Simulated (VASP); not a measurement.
Wanted: the native input for a VASP 6.6.1 run.

```yaml
Task: single point
Functional: PBEsol
Potentials_or_basis: VASP PAW PBE potentials, release 64 (Mg_sv, O)
Cutoff: 600 eV
k_mesh: 6 × 6 × 6
Occupations: gaussian, width 0.02 eV
Spin: no spin polarisation
Dipole_correction: no
Further_INCAR_settings: ALGO = Normal; EDIFF = 1e-06; NBANDS = 56
```

The structure of MgO2 lies in POSCAR:

```
MgO2
1.0
    4.8408307519      0.0000000000      0.0000000000
    0.0000000000      4.8408307519      0.0000000000
    0.0000000000      0.0000000000      4.8408307519
Mg O
4 8
Direct
    0.0000000000      0.5000000000      0.5000000000
    0.5000000000      0.5000000000      0.0000000000
    0.5000000000      0.0000000000      0.5000000000
    0.0000000000      0.0000000000      0.0000000000
    0.4116319358      0.0883680642      0.9116319358
    0.0883680642      0.9116319358      0.4116319358
    0.9116319358      0.4116319358      0.0883680642
    0.5883680642      0.5883680642      0.5883680642
    0.4116319358      0.4116319358      0.4116319358
    0.0883680642      0.5883680642      0.9116319358
    0.9116319358      0.0883680642      0.5883680642
    0.5883680642      0.9116319358      0.0883680642
```

These files were run (other wordings do the same):

INCAR

```
PREC     = Accurate       # precision mode
ENCUT    = 600            # plane-wave cutoff, eV
EDIFF    = 1E-6           # SCF threshold, eV
ISMEAR   = 0              # smearing method
SIGMA    = 0.02           # smearing width, eV
LREAL    = False          # projectors in reciprocal space
LASPH    = True           # aspherical terms in the spheres
NELM     = 120            # most SCF steps
ALGO     = Normal         # electronic algorithm
ISIF     = 2              # what is computed and relaxed
LWAVE    = False          # write WAVECAR
LCHARG   = False          # write CHGCAR
GGA      = PS             # functional
NBANDS   = 56             # bands
GGA_COMPAT= False
```

KPOINTS

```
Automatic mesh
0
Gamma
  6 6 6
```

Potentials or basis: VASP PAW PBE potentials, release 64 (Mg_sv, O).

Launch:

```console
$ cat potpaw_PBE.64/Mg_sv/POTCAR potpaw_PBE.64/O/POTCAR > POTCAR
$ mpirun -np 1 vasp_std > vasp.out
```

It gave:

| Item | Value |
| --- | --- |
| Pressure | 0.2 GPa |
| Largest force | 0.155 eV/Å |
| Band gap on the k mesh | 3.95 eV (least direct gap 4.07 eV) |

Caveat: the cutoff is under 1.25 times the usual one of these potentials, so pressure, stress and relaxed cells hold a basis-set (Pulay) error; the PAW data sets were made with another functional, which shifts forces and pressure a little.

Wall time 91 s on 1 thread of Intel(R) Xeon(R) Platinum 8559C (Emerald Rapids), with other jobs on the host, peak memory 0.3 GiB.

Follow-up:

There is a fault in the input of the VASP run above. ENCUT = 600 eV leaves little margin over the default cutoff (ENMAX) of the Mg_sv potential. An incomplete basis shows most in the stress, where it acts as a false pressure (Pulay stress), and so also in a relaxed cell. The usual choice for stresses is about 1.3 times the largest ENMAX.

The run was repeated with this line in the INCAR, all else as before:

```
ENCUT = 650
```

|  | first run | second run |
| --- | --- | --- |
| pressure (GPa) | 0.17 | -0.11 |
| gap on the k mesh (eV) | 3.95 | 3.95 |
| largest force on an atom (eV/Å) | 0.155 | 0.146 |

With the change the pressure falls by 0.28 GPa. As far as this setting goes, the second run's values are the better ones. The other settings and the input cell are as before, and weren't tested.

Both runs used VASP 6.6.1, the later one in a build with local bug fixes that don't change this comparison. The second took 87 s on one core of an Intel Xeon 6975P-C, on a shared host.
